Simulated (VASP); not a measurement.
# GaAs (F-43m) in VASP: notebook, part 2 of 4

VASP 6.6.1.

## 3. G0W0 quasiparticle levels, PBE

The input, POSCAR:

```
GaAs
1.0
    0.0000000000      2.8270000000      2.8270000000
    2.8270000000      0.0000000000      2.8270000000
    2.8270000000      2.8270000000      0.0000000000
Ga As
1 1
Direct
    0.0000000000      0.0000000000      0.0000000000
    0.2500000000      0.2500000000      0.2500000000
```

The input, INCAR.step1:

```
SYSTEM = GaAs
ALGO     = Normal         ! electronic algorithm
EDIFF    = 1E-8           ! SCF threshold, eV
ENCUT    = 500            ! plane-wave cutoff, eV
GGA      = PE             ! functional
ISMEAR   = 0              ! smearing method
LASPH    = .TRUE.         ! aspherical terms in the spheres
LCHARG   = .FALSE.        ! write CHGCAR
LREAL    = .FALSE.        ! projectors in reciprocal space
LWAVE    = .TRUE.         ! write WAVECAR
NELM     = 60             ! most SCF steps
PREC     = Accurate       ! precision mode
SIGMA    = 0.01           ! smearing width, eV
```

The input, INCAR.step2:

```
SYSTEM = GaAs
ALGO     = Exact          ! electronic algorithm
EDIFF    = 1E-8           ! SCF threshold, eV
ENCUT    = 500            ! plane-wave cutoff, eV
GGA      = PE             ! functional
ISMEAR   = 0              ! smearing method
ISTART   = 1            
LASPH    = .TRUE.         ! aspherical terms in the spheres
LCHARG   = .FALSE.        ! write CHGCAR
LOPTICS  = .TRUE.         ! frequency-dependent dielectric function
LREAL    = .FALSE.        ! projectors in reciprocal space
LWAVE    = .TRUE.         ! write WAVECAR
NBANDS   = 883            ! bands
NELM     = 1              ! most SCF steps
PREC     = Accurate       ! precision mode
SIGMA    = 0.01           ! smearing width, eV
```

The input, INCAR.step3:

```
SYSTEM = GaAs
ALGO     = EVGW0          ! electronic algorithm
EDIFF    = 1E-8           ! SCF threshold, eV
ENCUT    = 500            ! plane-wave cutoff, eV
ENCUTGW  = 200            ! cutoff of the response function
GGA      = PE             ! functional
ISMEAR   = 0              ! smearing method
ISTART   = 1            
LASPH    = .TRUE.         ! aspherical terms in the spheres
LCHARG   = .FALSE.        ! write CHGCAR
LREAL    = .FALSE.        ! projectors in reciprocal space
LWAVE    = .FALSE.        ! write WAVECAR
NBANDS   = 883            ! bands
NBANDSGW = 17           
NELMGW   = 1            
NOMEGA   = 48             ! frequency points
PREC     = Accurate       ! precision mode
PRECFOCK = Fast         
SIGMA    = 0.01           ! smearing width, eV
```

The input, KPOINTS:

```
k-points
0
G
  2 2 2
  0 0 0
```

Potentials or basis: VASP PAW PBE potentials, release 64 (Ga_d_GW, As_GW).

Started as:

```
$ cat potpaw_PBE.64/Ga_d_GW/POTCAR potpaw_PBE.64/As_GW/POTCAR > POTCAR
$ cp INCAR.step1 INCAR
$ mpirun -np 1 vasp_std > vasp.out
$ cp INCAR.step2 INCAR
$ mpirun -np 1 vasp_std > vasp.out
$ cp INCAR.step3 INCAR
$ mpirun -np 1 vasp_std > vasp.out
```

OUTCAR:

```text
SYSTEM = GaAs
   EDIFF = 1E-8
   ENCUT = 500
   ENCUTGW = 200
   GGA = PE
   ISMEAR = 0
   ISTART = 1
   LASPH = .TRUE.
   LREAL = .FALSE.
   NELMGW = 1
   PREC = Accurate
   PRECFOCK = Fast

 ion  position               nearest neighbor table
   1  0.000  0.000  0.000-   2 2.45   2 2.45   2 2.45   2 2.45
   2  0.250  0.250  0.250-   1 2.45   1 2.45   1 2.45   1 2.45

  LATTYP: Found a face centered cubic cell.
 ALAT       =     5.6540000000

  Lattice vectors:

 A1 = (   0.0000000000,   2.8270000000,   2.8270000000)
 A2 = (   2.8270000000,   0.0000000000,   2.8270000000)
 A3 = (   2.8270000000,   2.8270000000,   0.0000000000)

Analysis of symmetry for initial positions (statically):
=====================================================================
 Subroutine PRICEL returns:
 Original cell was already a primitive cell.

 Routine SETGRP: Setting up the symmetry group for a
 face centered cubic supercell.

 Subroutine GETGRP returns: Found 24 space group operations
 (whereof 24 operations were pure point group operations)
 out of a pool of 48 trial point group operations.

The static configuration has the point symmetry T_d .

Analysis of symmetry for dynamics (positions and initial velocities):
=====================================================================
 Subroutine PRICEL returns:
 Original cell was already a primitive cell.

 Routine SETGRP: Setting up the symmetry group for a
 face centered cubic supercell.

 Subroutine GETGRP returns: Found 24 space group operations
 (whereof 24 operations were pure point group operations)
 out of a pool of 48 trial point group operations.

The dynamic configuration has the point symmetry T_d .

 Subroutine INISYM returns: Found 24 space group operations
 (whereof 24 operations are pure point group operations),
 and found     1 'primitive' translations

----------------------------------------------------------------------------------------

                                     Primitive cell

  volume of cell :      45.1864

  direct lattice vectors                    reciprocal lattice vectors
     0.000000000  2.827000000  2.827000000    -0.176865936  0.176865936  0.176865936
     2.827000000  0.000000000  2.827000000     0.176865936 -0.176865936  0.176865936
     2.827000000  2.827000000  0.000000000     0.176865936  0.176865936 -0.176865936

  length of vectors
     3.997981741  3.997981741  3.997981741     0.306340787  0.306340787  0.306340787

  position of ions in fractional coordinates (direct lattice)
     0.000000000  0.000000000  0.000000000
     0.250000000  0.250000000  0.250000000

  ion indices of the primitive-cell ions
   primitive index   ion index
                 1           1
                 2           2

----------------------------------------------------------------------------------------

 KPOINTS: k-points

Automatic generation of k-mesh.
 Grid dimensions read from file:
 generate k-points for:    2    2    2

 Generating k-lattice:

  Cartesian coordinates                     Fractional coordinates (reciprocal lattice)
    -0.088432968  0.088432968  0.088432968     0.500000000  0.000000000  0.000000000
     0.088432968 -0.088432968  0.088432968     0.000000000  0.500000000  0.000000000
     0.088432968  0.088432968 -0.088432968     0.000000000  0.000000000  0.500000000

  Length of vectors
     0.153170393  0.153170393  0.153170393

  Shift w.r.t. Gamma in fractional coordinates (k-lattice)
     0.000000000  0.000000000  0.000000000

 Subroutine IBZKPT returns following result:
 ===========================================

 Found      3 irreducible k-points:

 Following reciprocal coordinates:
            Coordinates               Weight
  0.000000  0.000000  0.000000      1.000000
  0.500000  0.000000  0.000000      4.000000
  0.500000  0.500000  0.000000      3.000000
   k-points           NKPTS =      3   k-points in BZ     NKDIM =      8   number of bands    NBANDS=    883
   number of dos      NEDOS =    301   number of ions     NIONS =      2
   total plane-waves  NPLWV =  27000
   dimension x,y,z NGX =    30 NGY =   30 NGZ =   30
   dimension x,y,z NGXF=    60 NGYF=   60 NGZF=   60
   ions per type =               1   1
   NGX,Y,Z   is equivalent  to a cutoff of  12.47, 12.47, 12.47 a.u.
   NGXF,Y,Z  is equivalent  to a cutoff of  24.95, 24.95, 24.95 a.u.
 SYSTEM =  GaAs
   PREC   = accura    normal or accurate (medium, high low for compatibility)
   ISTART =      1    job   : 0-new  1-cont  2-samecut
   ICHARG =      0    charge: 1-file 2-atom 10-const
   ISPIN  =      1    spin polarized calculation?
   LNONCOLLINEAR =      F non collinear calculations
   LSORBIT =      F    spin-orbit coupling
   LASPH  =      T    aspherical Exc in radial PAW
   ENCUT  =  500.0 eV  36.75 Ry    6.06 a.u.   7.29  7.29  7.29*2*pi/ulx,y,z
   NELM   =     60;   NELMIN=  2; NELMDL=  0     # of ELM steps
   EDIFF  = 0.1E-07   stopping-criterion for ELM
   LREAL  =      F    real-space projection
   EDIFFG = 0.1E-06   stopping-criterion for IOM
   NSW    =      0    number of steps for IOM
   IBRION =     -1    ionic relax: 0-MD 1-quasi-New 2-CG
   NFREE  =      0    steps in history (QN), initial steepest desc. (CG)
   ISIF   =      0    stress and relaxation
   ISYM   =      3    0-nonsym 1-usesym 2-fastsym
   POTIM  = 0.5000    time-step for ionic-motion
   TEBEG  =    0.0;   TEEND  =   0.0 temperature during run
   PSTRESS=    0.0 pullay stress
   NELECT =      18.0000    total number of electrons
   NUPDOWN=      -1.0000    fix difference up-down
   EMIN   =  10.00;   EMAX   =-10.00  energy-range for DOS
   EFERMI =   0.00;   METHOD = LEGACY
   ISMEAR =     0;   SIGMA  =   0.01  broadening in eV -4-tet -1-fermi 0-gaus
   EFERMI_NEDOS =   21; number of points for ismear=-14 and -15
   IALGO  =     38    algorithm
   IMIX   =      4    mixing-type and parameters
     AMIX     =   0.40;   BMIX     =  1.00
     AMIX_MAG =   1.60;   BMIX_MAG =  1.00
  volume/ion in A,a.u.               =      22.59       152.47
  Fermi-wavevector in a.u.,A,eV,Ry     =   1.204564  2.276296 19.741704  1.450974
  Thomas-Fermi vector in A             =   2.340285
   LORBIT       =      0    0 simple, 1 ext, 2 COOP (PROOUT), +10 PAW based schemes
   GGA     = PE    functional components
   LHFCALC =     T    Hartree Fock is set to
   PRECFOCK=fast      Normal, Fast or Accurate (Low or Medium for compatibility)
   ENCUT4O =  -1.0   cutoff for four orbital integrals eV
   NKREDX  =     1    reduce k-point grid by
   NKREDY  =     1    reduce k-point grid by
   NKREDZ  =     1    reduce k-point grid by
   AEXX    =    1.0000 exact exchange contribution
   HFSCREEN=    0.0000 screening length (either q_TF or 0.3 A-1)
   HFSCREENC=   0.0000 screening length for correlation (either q_TF or 0.3 A-1)
   ENCUTFOCK=  -1.0 apply spherical cutoff to Coloumb kernel
   IVDW    =     0    specifies the selected vdW correction
   LEPSILON=     F    determine dielectric tensor
   LRPA    =     F    only Hartree local field effects (RPA)
   LRPAFORCE           =     F    calculate RPA forces
   ENCUTGW             = 200.0    cutoff for response function in eV
   ENCUTGWSOFT         = 160.0    soft cutoff for Coulomb kernel in GW response function in eV
   ENCUTLF             =  -1.0    cutoff for local field effects
   NELMGW              =     1    number of iterations in solving QP/BSE equation
   NELMHF              =     1    number of iterations in the inner HF iteration
   NKREDLFX            =     1    NKREDLFY  =   1   NKREDLFZ  =   1
 non-spin polarized calculation
 Gauss-broadening in eV      SIGMA  =   0.01
  energy-cutoff  :      500.00
  volume of cell :       45.19
 maximum number of plane-waves:      1162
 NGX is ok and might be reduce to    30
  NGX = 16; NGY = 16; NGZ = 16
   NGX = 15   NGY = 15   NGZ = 15
 maximum number of plane-waves:       302

 QP shifts <psi_nk| G(iteration)W_0 |psi_nk>: iteration 1
 for sc-GW calculations column KS-energies equals QP-energies in previous step
 and V_xc(KS)=  KS-energies - (<T + V_ion + V_H > + <T+V_H+V_ion>^1  + <V_x>^1)

 k-point   1 :       0.0000    0.0000    0.0000
  band No.  KS-energies  QP-energies   sigma(KS)   V_xc(KS)     V^pw_x(r,r')   Z            occupation Imag(sigma)

      1     -10.9831     -13.1078     -24.7528     -21.7209     -35.1174       0.7008       2.0000       0.3637
      2     -10.9831     -13.1078     -24.7528     -21.7209     -35.1174       0.7008       2.0000       0.3637
      3     -10.9831     -13.1078     -24.7528     -21.7209     -35.1174       0.7008       2.0000       0.3637
      4     -10.9140     -13.0441     -24.8472     -21.8066     -35.1690       0.7006       2.0000       0.3372
      5     -10.9140     -13.0441     -24.8472     -21.8066     -35.1690       0.7006       2.0000       0.3372
      6      -8.5475      -9.1321     -11.9619     -11.1117     -17.9481       0.6876       2.0000       1.0152
[... 9 lines left out ...]
     16      14.0974      13.9895      -9.9363      -9.7986      -4.4357       0.7832       0.0000      -0.2358
     17      15.5652      15.0844      -8.0316      -7.4368      -2.0191       0.8084       0.0000      -0.5666

 k-point   2 :       0.5000    0.0000    0.0000
  band No.  KS-energies  QP-energies   sigma(KS)   V_xc(KS)     V^pw_x(r,r')   Z            occupation Imag(sigma)

      1     -11.0478     -13.1394     -24.4019     -21.4302     -34.6806       0.7038       2.0000       0.4020
      2     -10.9653     -13.0972     -24.7809     -21.7500     -35.1435       0.7034       2.0000       0.3605
      3     -10.9653     -13.0972     -24.7809     -21.7500     -35.1435       0.7034       2.0000       0.3605
      4     -10.9092     -13.0534     -24.8634     -21.8219     -35.1936       0.7050       2.0000       0.3360
      5     -10.9092     -13.0534     -24.8634     -21.8219     -35.1936       0.7050       2.0000       0.3360
      6      -6.7417      -7.4633     -13.0639     -12.0581     -18.4536       0.7175       2.0000       0.7877
[... 9 lines left out ...]
     16      15.9055      15.7672      -9.6882      -9.5148      -3.5719       0.7979       0.0000      -0.4538
     17      16.5496      16.5149     -10.2241     -10.1797      -3.6863       0.7817       0.0000      -0.4809

 k-point   3 :       0.5000    0.5000    0.0000
  band No.  KS-energies  QP-energies   sigma(KS)   V_xc(KS)     V^pw_x(r,r')   Z            occupation Imag(sigma)

      1     -11.0780     -13.1540     -24.3586     -21.3984     -34.6397       0.7013       2.0000       0.4041
      2     -10.9385     -13.0616     -24.7632     -21.7333     -35.0647       0.7007       2.0000       0.3403
      3     -10.9356     -13.0811     -24.8646     -21.8217     -35.2430       0.7051       2.0000       0.3549
      4     -10.9356     -13.0811     -24.8646     -21.8217     -35.2430       0.7051       2.0000       0.3549
      5     -10.9016     -13.0471     -24.8714     -21.8327     -35.1994       0.7060       2.0000       0.3331
      6      -5.9534      -6.7096     -13.3118     -12.3012     -18.3976       0.7483       2.0000       0.7804
[... 9 lines left out ...]
     16      17.4167      17.2249      -9.7516      -9.5061      -3.5826       0.7813       0.0000      -0.3984
     17      17.4407      17.1884     -10.1584      -9.8461      -4.2570       0.8080       0.0000      -0.4116
```

Wall time 3.3 min (1 thread of Intel Xeon 8259CL, shared host); peak memory 0.4 GiB.

What came out:

```
Quasiparticle gap                                   : 1.46 eV
Least direct quasiparticle gap                      : 1.46 eV
Band gap of the starting levels on the mesh         : 0.44 eV
Least direct gap of the starting levels on the mesh : 0.44 eV
```

Caveat: the k points lie up to 0.96 Å⁻¹ apart; screening cutoff and mesh are small and nothing is extrapolated, so the quasiparticle values aren't converged.

(Part 2 of 4 ends here.)

A second look at the settings:

The output of the VASP run above holds a warning:

```
Automatic setting of frequency mesh for GW failed. Frequency mesh
properly not suitable for determining QP energies. Consider
increasing number of kpoints.
```

The frequency grid, with NOMEGA = 48 and OMEGAMAX left to VASP, is too coarse for a Kohn–Sham gap of 0.44 eV. The warning speaks of k-points, but it appears when OMEGAMAX/NOMEGA is more than about half the Kohn–Sham gap, and a denser frequency grid ends it on the same k mesh.

The run was repeated with these lines in the INCAR, and nothing else changed:

```
NOMEGA = 160
OMEGAMAX = 30
```

The warning no longer appears. A third run, with NOMEGA = 256, tests whether that is enough.

|  | first run | second run | third run |
| --- | --- | --- | --- |
| quasiparticle gap (eV) | 1.46 | 1.40 | 1.53 |

The gap is not yet settled: the two finer grids differ by 0.13 eV. VASP's default broadening (CSHIFT) shrinks with the grid's spacing, so finer grids also sharpen the poles, and the three values, 1.40 to 1.53 eV, show the uncertainty from this source. The k mesh, the bands and the response cutoff are unchanged, so this says nothing about their convergence.

All runs used VASP 6.6.1, the later ones in a build with local bug fixes that don't change this comparison. The second took 81 s on one core of an Intel Xeon 6975P-C, on a shared host.
